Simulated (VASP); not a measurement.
# ScAl5 (P-6m2) in VASP: notebook

ScAl5 is run at these levels: PBE; tasks: relaxation of cell and atoms, single point.

Program: VASP 6.6.1. These are calculated values, not measurements. Logs are shortened: lines on timing, memory, paths and dates and some standing lists are left out, and cuts for length are marked.

## Step 1: The cell of the first run

The structure is hexagonal, space group P-6m2 (No. 187). Conventional cell: a = 2.819 Å, b = 2.819 Å, c = 14.031 Å, α = 90.00°, β = 90.00°, γ = 120.00°. Within 3.7 Å of Sc (site symmetry -6m2) lie 6 Sc at 2.82 Å and 6 Al at 2.85 Å. Within 3.7 Å of Al (site symmetry 3m) lie 9 Al at 2.82 to 2.85 Å and 3 Sc at 2.85 Å. Al (site symmetry -6m2) has 12 Al at 2.82 to 2.85 Å within 3.7 Å. Within 3.7 Å of Al (site symmetry 3m) lie 12 Al at 2.82 to 2.85 Å.

## Step 2: Relaxation of cell and atoms, PBE

INCAR reads:

```
PREC = Accurate
ENCUT = 600
EDIFF = 1E-6
ISMEAR = 0
SIGMA = 0.1
LREAL = False
LASPH = True
NELM = 60
ALGO = Fast
ISIF = 3
LWAVE = False
LCHARG = False
GGA = PE
IBRION = 2
NSW = 90
EDIFFG = -0.04
```

KPOINTS reads:

```
regular mesh
0
Gamma
  6 6 2
```

POSCAR reads:

```
ScAl5
1.0
    2.8189084900      0.0000000000      0.0000000000
   -1.4094542400      2.4412463600      0.0000000000
    0.0000000000      0.0000000000     14.0309082100
Sc Al
1 5
Direct
    0.6666666700      0.3333333300      0.5000000000
    0.3333333300      0.6666666700      0.6666666700
    0.3333333300      0.6666666700      0.0000000000
    0.3333333300      0.6666666700      0.3333333300
    0.6666666700      0.3333333300      0.8333333300
    0.6666666700      0.3333333300      0.1666666700
```

Potentials or basis: VASP PAW PBE potentials, release 64 (Sc_sv, Al).

Run with:

```bash
$ cat potpaw_PBE.64/Sc_sv/POTCAR potpaw_PBE.64/Al/POTCAR > POTCAR
$ mpirun -np 1 vasp_std > vasp.out
```

OUTCAR:

```text
PREC = Accurate
   ENCUT = 600
   EDIFF = 1E-6
   ISMEAR = 0
   LREAL = False
   LASPH = True
   NELM = 60
   ISIF = 3
   GGA = PE
   IBRION = 2
   NSW = 90
   EDIFFG = -0.04

 ion  position               nearest neighbor table
   1  0.667  0.333  0.500-   2 2.85   4 2.85   2 2.85   4 2.85   2 2.85   4 2.85
   2  0.333  0.667  0.667-   5 2.85   5 2.85   5 2.85   1 2.85   1 2.85   1 2.85
   3  0.333  0.667  0.000-   5 2.85   6 2.85   5 2.85   6 2.85   5 2.85   6 2.85
   4  0.333  0.667  0.333-   6 2.85   6 2.85   6 2.85   1 2.85   1 2.85   1 2.85
   5  0.667  0.333  0.833-   2 2.85   2 2.85   2 2.85   3 2.85   3 2.85   3 2.85
   6  0.667  0.333  0.167-   4 2.85   4 2.85   4 2.85   3 2.85   3 2.85   3 2.85

  LATTYP: Found a hexagonal cell.
 ALAT       =     2.8189084900
 C/A-ratio  =     4.9774259291

  Lattice vectors:

 A1 = (   2.8189084900,   0.0000000000,   0.0000000000)
 A2 = (  -1.4094542400,   2.4412463600,   0.0000000000)
 A3 = (   0.0000000000,   0.0000000000,  14.0309082100)

Analysis of symmetry for initial positions (statically):
=====================================================================
 Subroutine PRICEL returns:
 Original cell was already a primitive cell.

 Routine SETGRP: Setting up the symmetry group for a
 hexagonal supercell.

 Subroutine GETGRP returns: Found 12 space group operations
 (whereof 12 operations were pure point group operations)
 out of a pool of 24 trial point group operations.

The static configuration has the point symmetry D_3h.

Analysis of symmetry for dynamics (positions and initial velocities):
=====================================================================
 Subroutine PRICEL returns:
 Original cell was already a primitive cell.

 Routine SETGRP: Setting up the symmetry group for a
 hexagonal supercell.

 Subroutine GETGRP returns: Found 12 space group operations
 (whereof 12 operations were pure point group operations)
 out of a pool of 24 trial point group operations.

The dynamic configuration has the point symmetry D_3h.

 Subroutine INISYM returns: Found 12 space group operations
 (whereof 12 operations are pure point group operations),
 and found     1 'primitive' translations

----------------------------------------------------------------------------------------

                                     Primitive cell

  volume of cell :      96.5558

  direct lattice vectors                    reciprocal lattice vectors
     2.818908490  0.000000000  0.000000000     0.354747238  0.204813413  0.000000000
    -1.409454240  2.441246360  0.000000000     0.000000000  0.409626827  0.000000000
     0.000000000  0.000000000 14.030908210     0.000000000  0.000000000  0.071271224

  length of vectors
     2.818908490  2.818908485 14.030908210     0.409626826  0.409626827  0.071271224

  position of ions in fractional coordinates (direct lattice)
     0.666666670  0.333333330  0.500000000
     0.333333330  0.666666670  0.666666670
     0.333333330  0.666666670  0.000000000
     0.333333330  0.666666670  0.333333330
     0.666666670  0.333333330  0.833333330
     0.666666670  0.333333330  0.166666670

  ion indices of the primitive-cell ions
   primitive index   ion index
                 1           1
                 2           2
                 3           3
                 4           4
                 5           5
                 6           6

----------------------------------------------------------------------------------------

 KPOINTS: regular mesh

Automatic generation of k-mesh.
 Grid dimensions read from file:
 generate k-points for:    6    6    2

 Generating k-lattice:

  Cartesian coordinates                     Fractional coordinates (reciprocal lattice)
     0.059124540  0.034135569  0.000000000     0.166666667  0.000000000  0.000000000
     0.000000000  0.068271138  0.000000000     0.000000000  0.166666667  0.000000000
     0.000000000  0.000000000  0.035635612     0.000000000  0.000000000  0.500000000

  Length of vectors
     0.068271138  0.068271138  0.035635612

  Shift w.r.t. Gamma in fractional coordinates (k-lattice)
     0.000000000  0.000000000  0.000000000

 Subroutine IBZKPT returns following result:
 ===========================================

 Found     14 irreducible k-points:

 Following reciprocal coordinates:
            Coordinates               Weight
  0.000000  0.000000  0.000000      1.000000
  0.166667  0.000000  0.000000      6.000000
  0.333333  0.000000  0.000000      6.000000
  0.500000 -0.000000  0.000000      3.000000
  0.166667  0.166667  0.000000      6.000000
  0.333333  0.166667  0.000000     12.000000
  0.333333  0.333333  0.000000      2.000000
  0.000000  0.000000  0.500000      1.000000
  0.166667  0.000000  0.500000      6.000000
  0.333333  0.000000  0.500000      6.000000
  0.500000 -0.000000  0.500000      3.000000
  0.166667  0.166667  0.500000      6.000000
  0.333333  0.166667  0.500000     12.000000
  0.333333  0.333333  0.500000      2.000000
   k-points           NKPTS =     14   k-points in BZ     NKDIM =     14   number of bands    NBANDS=     17
   number of dos      NEDOS =    301   number of ions     NIONS =      6
   total plane-waves  NPLWV =  64512
   dimension x,y,z NGX =    24 NGY =   24 NGZ =  112
   dimension x,y,z NGXF=    48 NGYF=   48 NGZF=  224
   ions per type =               1   5
   NGX,Y,Z   is equivalent  to a cutoff of  14.15, 14.15, 13.27 a.u.
   NGXF,Y,Z  is equivalent  to a cutoff of  28.31, 28.31, 26.54 a.u.
 SYSTEM =  unknown system
   PREC   = accura    normal or accurate (medium, high low for compatibility)
   ISTART =      0    job   : 0-new  1-cont  2-samecut
   ICHARG =      2    charge: 1-file 2-atom 10-const
   ISPIN  =      1    spin polarized calculation?
   LNONCOLLINEAR =      F non collinear calculations
   LSORBIT =      F    spin-orbit coupling
   LASPH  =      T    aspherical Exc in radial PAW
   ENCUT  =  600.0 eV  44.10 Ry    6.64 a.u.   5.63  5.63 28.02*2*pi/ulx,y,z
   NELM   =     60;   NELMIN=  2; NELMDL= -5     # of ELM steps
   EDIFF  = 0.1E-05   stopping-criterion for ELM
   LREAL  =      F    real-space projection
   EDIFFG = -.4E-01   stopping-criterion for IOM
   NSW    =     90    number of steps for IOM
   IBRION =      2    ionic relax: 0-MD 1-quasi-New 2-CG
   NFREE  =      1    steps in history (QN), initial steepest desc. (CG)
   ISIF   =      3    stress and relaxation
   ISYM   =      2    0-nonsym 1-usesym 2-fastsym
   POTIM  = 0.5000    time-step for ionic-motion
   TEBEG  =    0.0;   TEEND  =   0.0 temperature during run
   PSTRESS=    0.0 pullay stress
   NELECT =      26.0000    total number of electrons
   NUPDOWN=      -1.0000    fix difference up-down
   EMIN   =  10.00;   EMAX   =-10.00  energy-range for DOS
   EFERMI =   0.00;   METHOD = LEGACY
   ISMEAR =     0;   SIGMA  =   0.10  broadening in eV -4-tet -1-fermi 0-gaus
   EFERMI_NEDOS =   21; number of points for ismear=-14 and -15
   IALGO  =     68    algorithm
   IMIX   =      4    mixing-type and parameters
     AMIX     =   0.40;   BMIX     =  1.00
     AMIX_MAG =   1.60;   BMIX_MAG =  1.00
  volume/ion in A,a.u.               =      16.09       108.60
  Fermi-wavevector in a.u.,A,eV,Ry     =   1.057158  1.997739 15.205635  1.117583
  Thomas-Fermi vector in A             =   2.192420
   LORBIT       =      0    0 simple, 1 ext, 2 COOP (PROOUT), +10 PAW based schemes
   GGA     = PE    functional components
   LHFCALC =     F    Hartree Fock is set to
   AEXX    =    0.0000 exact exchange contribution
   IVDW    =     0    specifies the selected vdW correction
   LEPSILON=     F    determine dielectric tensor
   LRPA    =     F    only Hartree local field effects (RPA)
 conjugate gradient relaxation of ions
 non-spin polarized calculation
 RMM-DIIS sequential band-by-band and
 Gauss-broadening in eV      SIGMA  =   0.10
  energy-cutoff  :      600.00
  volume of cell :       96.56
 maximum number of plane-waves:      3284
 NGX is ok and might be reduce to    24

--------------------------------------- Ionic step        1  -------------------------------------------

 number of electron      26.0000003 magnetization

 Free energy of the ion-electron system (eV)
  ---------------------------------------------------
  ext. energy  EPLUGINS =         0.00000000
  ---------------------------------------------------
  free energy    TOTEN  =       -24.88023182 eV

  energy without entropy =      -24.86221213  energy(sigma->0) =      -24.87122198

------------------------ aborting loop because EDIFF is reached ----------------------------------------

  FORCE on cell =-STRESS in cart. coord.  units (eV):
  Direction    XX          YY          ZZ          XY          YZ          ZX
  --------------------------------------------------------------------------------------
  -------------------------------------------------------------------------------------
  Total        6.6416291      6.6416291      3.8125431      0.0000000     -0.0000000     -0.0000000
  in kB      110.2064037    110.2064034     63.2625913      0.0000002     -0.0000000     -0.0000000
  external PRESSURE =      94.5584662 kB  Pullay stress =       0.0000000 kB
[... 101 lines left out ...]
  FREE ENERGIE OF THE ION-ELECTRON SYSTEM (eV)
  ---------------------------------------------------
  free  energy   TOTEN  =       -25.2342761587 eV

  energy  without entropy=      -25.2183169945  energy(sigma->0) =      -25.22629658

[... ionic steps 4 to 8 ...]

--------------------------------------- Ionic step        9  -------------------------------------------

 number of electron      26.0000004 magnetization

------------------------ aborting loop because EDIFF is reached ----------------------------------------

  FORCE on cell =-STRESS in cart. coord.  units (eV):
  Direction    XX          YY          ZZ          XY          YZ          ZX
  --------------------------------------------------------------------------------------
  -------------------------------------------------------------------------------------
  Total        0.0327095      0.0327095      0.0479882      0.0000000     -0.0000000      0.0000000
  in kB        0.4871721      0.4871721      0.7147309      0.0000000     -0.0000000      0.0000000
  external PRESSURE =       0.5630250 kB  Pullay stress =       0.0000000 kB
[... 65 lines left out ...]
  energy  without entropy=      -25.2656751825  energy(sigma->0) =      -25.27178770

--------------------------------------- Ionic step       11  -------------------------------------------

 number of electron      26.0000004 magnetization

 Free energy of the ion-electron system (eV)
  ---------------------------------------------------
  ext. energy  EPLUGINS =         0.00000000
  ---------------------------------------------------
  free energy    TOTEN  =       -25.27847221 eV

  energy without entropy =      -25.26571122  energy(sigma->0) =      -25.27209172

 E-fermi :   6.9319     XC(G=0): -10.1221

 val. band max:        6.8799194855   @ k =   0.1667   0.1667   0.5000
 cond. band min:       6.9657885477   @ k =   0.3333   0.3333   0.0000
 fundamental gap:      0.0858690622
 Fermi energy:         6.9318763431

 k-point     1 :       0.0000    0.0000    0.0000
  band No.  band energies     occupation
      1     -42.0550      2.00000
      2     -20.8235      2.00000
      3     -20.2869      2.00000
      4     -20.2869      2.00000
      5      -3.5412      2.00000
      6      -2.9539      2.00000
[... 9 lines left out ...]
     16      10.6720      0.00000
     17      10.6720      0.00000
[... 291 lines left out ...]
  FREE ENERGIE OF THE ION-ELECTRON SYSTEM (eV)
  ---------------------------------------------------
  free  energy   TOTEN  =       -25.2784722149 eV

  energy  without entropy=      -25.2657112158  energy(sigma->0) =      -25.27209172

 reached required accuracy - stopping structural energy minimisation
```

Run time: 3.8 min. Hardware: 1 thread of AMD EPYC 9R45 (Zen 5), shared host; peak memory 0.23 GiB.

Results:

* Free energy: -25.2785 eV
* Relaxed volume: 17.93 Å³/atom
* Relaxed cell: a = 2.966 Å, b = 2.966 Å, c = 14.116 Å, α = 90.00°, β = 90.00°, γ = 120.00°
* Space group after relaxing (to 0.1 Å): P-6m2 (No. 187)
* Energy gained by relaxing: 66.4 meV/atom
* Ionic steps: 11
* Pressure after relaxing: 0.0 GPa
* Largest force after relaxing: 0.020 eV/Å

Forces in eV/Å, atoms in the order of the input:
```
Sc   0.000  0.000  0.000
Al   0.000  0.000  0.010
Al   0.000  0.000  0.000
Al   0.000  0.000 -0.010
Al   0.000  0.000  0.020
Al   0.000  0.000 -0.020
```

Stress tensor (GPa, compression positive):
```
 0.10  0.00  0.00
 0.00  0.10  0.00
 0.00  0.00 -0.14
```

The path:
```
step  energy change (eV)  largest force (eV/Å)  pressure (GPa)  volume (Å³)
   1              0.0000                0.6821            9.46        96.56
   2             -0.3451                0.2607           -1.84       110.43
   3             -0.3540                0.3138           -0.58       108.32
   4             -0.3851                0.2499           -0.24       107.96
   5             -0.3915                0.1842            0.06       107.72
   6             -0.3915                0.1753            0.10       107.69
   7             -0.3950                0.0965           -0.05       107.84
   8             -0.3964                0.0810           -0.20       108.01
   9             -0.3975                0.0605            0.06       107.57
  10             -0.3977                0.0508            0.17       107.36
  11             -0.3982                0.0202            0.02       107.56
```

Final structure:
```
CELL_PARAMETERS angstrom
2.96621 0.00000 0.00000
-1.48310 2.56881 0.00000
0.00000 0.00000 14.11586
ATOMIC_POSITIONS crystal
Sc 0.66667 0.33333 0.50000
Al 0.33333 0.66667 0.67280
Al 0.33333 0.66667 0.00000
Al 0.33333 0.66667 0.32720
Al 0.66667 0.33333 0.83288
Al 0.66667 0.33333 0.16712
```

Caveat: the k points lie up to 0.41 Å⁻¹ apart in the final cell; the highest band isn't always empty, so the run may have too few bands.

## Step 3: Single point, PBE

This run uses another cell than the first one, of 18.03 Å³/atom.

INCAR reads:

```
ALGO = Fast
EDIFF = 1E-6
ENCUT = 520
GGA = PE
ISIF = 2
ISMEAR = 0
LASPH = T
LCHARG = F
LREAL = F
LWAVE = F
NBANDS = 22
NELM = 100
PREC = Accurate
SIGMA = 0.1
```

KPOINTS reads:

```
k-points
0
Gamma
  12 12 4
```

POSCAR reads:

```
ScAl5
1.0
    3.0252501530      0.0000000000      0.0000000000
   -1.5126250765      2.6199434853      0.0000000000
    0.0000000000      0.0000000000     13.6469845957
Sc Al
1 5
Direct
    0.6666666667      0.3333333333      0.5000000000
    0.3333333333      0.6666666667      0.6750533077
    0.3333333333      0.6666666667      0.0000000000
    0.3333333333      0.6666666667      0.3249466923
    0.6666666667      0.3333333333      0.8357360042
    0.6666666667      0.3333333333      0.1642639958
```

Potentials or basis: VASP PAW PBE potentials, release 64 (Sc_sv, Al).

Run with:

```bash
$ cat potpaw_PBE.64/Sc_sv/POTCAR potpaw_PBE.64/Al/POTCAR > POTCAR
$ mpirun -np 1 vasp_std > vasp.out
```

Run time: 2.1 min. Hardware: 1 thread of AMD EPYC 9R45 (Zen 5), shared host; peak memory 0.28 GiB.

Results (log left out):

- Free energy: -25.2200 eV
- Pressure: 0.0 GPa
- Largest force: 0.013 eV/Å
- Band gap on the k mesh: zero (bands 13 and 14 overlap by 3.39 eV)

Forces on the atoms (eV/Å):
```
Sc   0.000  0.000  0.000
Al   0.000  0.000  0.013
Al   0.000  0.000  0.000
Al   0.000  0.000 -0.013
Al   0.000  0.000  0.001
Al   0.000  0.000 -0.001
```

Levels at points of the mesh, in eV from the Fermi level:
```csv
k point,band 11,band 12,band 13,band 14,band 15,band 16
"(0.00, 0.00, 0.00)",-2.34,0.37,1.99,1.99,2.75,3.51
"(0.50, 0.00, 0.00)",-2.67,-1.76,-1.58,-0.54,0.24,0.24
"(0.00, 0.00, 0.50)",-1.17,-0.17,1.99,1.99,2.52,3.51
"(0.50, 0.00, 0.50)",-2.58,-2.00,-1.33,-0.84,0.35,0.85
```

[end of part 1 of 2]

The gap in the log of VASP goes by the Fermi energy; the results here count the filled bands.

A second look at the settings:

The output of one of the VASP runs behind these results (ScAl5, PBE, 6×6×2 mesh) holds a warning:

```
Your highest band is occupied at some k-points! Unless you are
performing a calculation for an insulator or semiconductor, without
unoccupied bands, you have included TOO FEW BANDS!! Please increase
the parameter NBANDS in file INCAR to ensure that the highest band
is unoccupied at all k-points. It is always recommended to include
a few unoccupied bands to accelerate the convergence of
molecular-dynamics runs (even for insulators or semiconductors),
since the presence of unoccupied bands improves wavefunction
prediction and helps to suppress 'band-crossings'.
```

With 17 bands the highest one wasn't always empty. A run without an empty band can't tell whether further states should be occupied, and if they should, its results are off.

The run was repeated with this line in the INCAR, all else as before:

```
NBANDS = 24
```

The warning no longer appears.

|  | first run | second run |
| --- | --- | --- |
| energy per atom, σ → 0 (eV) | -4.2120 | -4.2120 |
| relaxed volume per atom (Å³) | 17.93 | 17.93 |
| relaxed length of the first cell vector (Å) | 2.966 | 2.967 |
| relaxed length of the third cell vector (Å) | 14.116 | 14.116 |

Here the values hardly move, which could only be known by checking.

Both runs used VASP 6.6.1, the later one in a build with local bug fixes. The second took 264 s on one core of an Intel Xeon Platinum 8259CL, on a shared host.
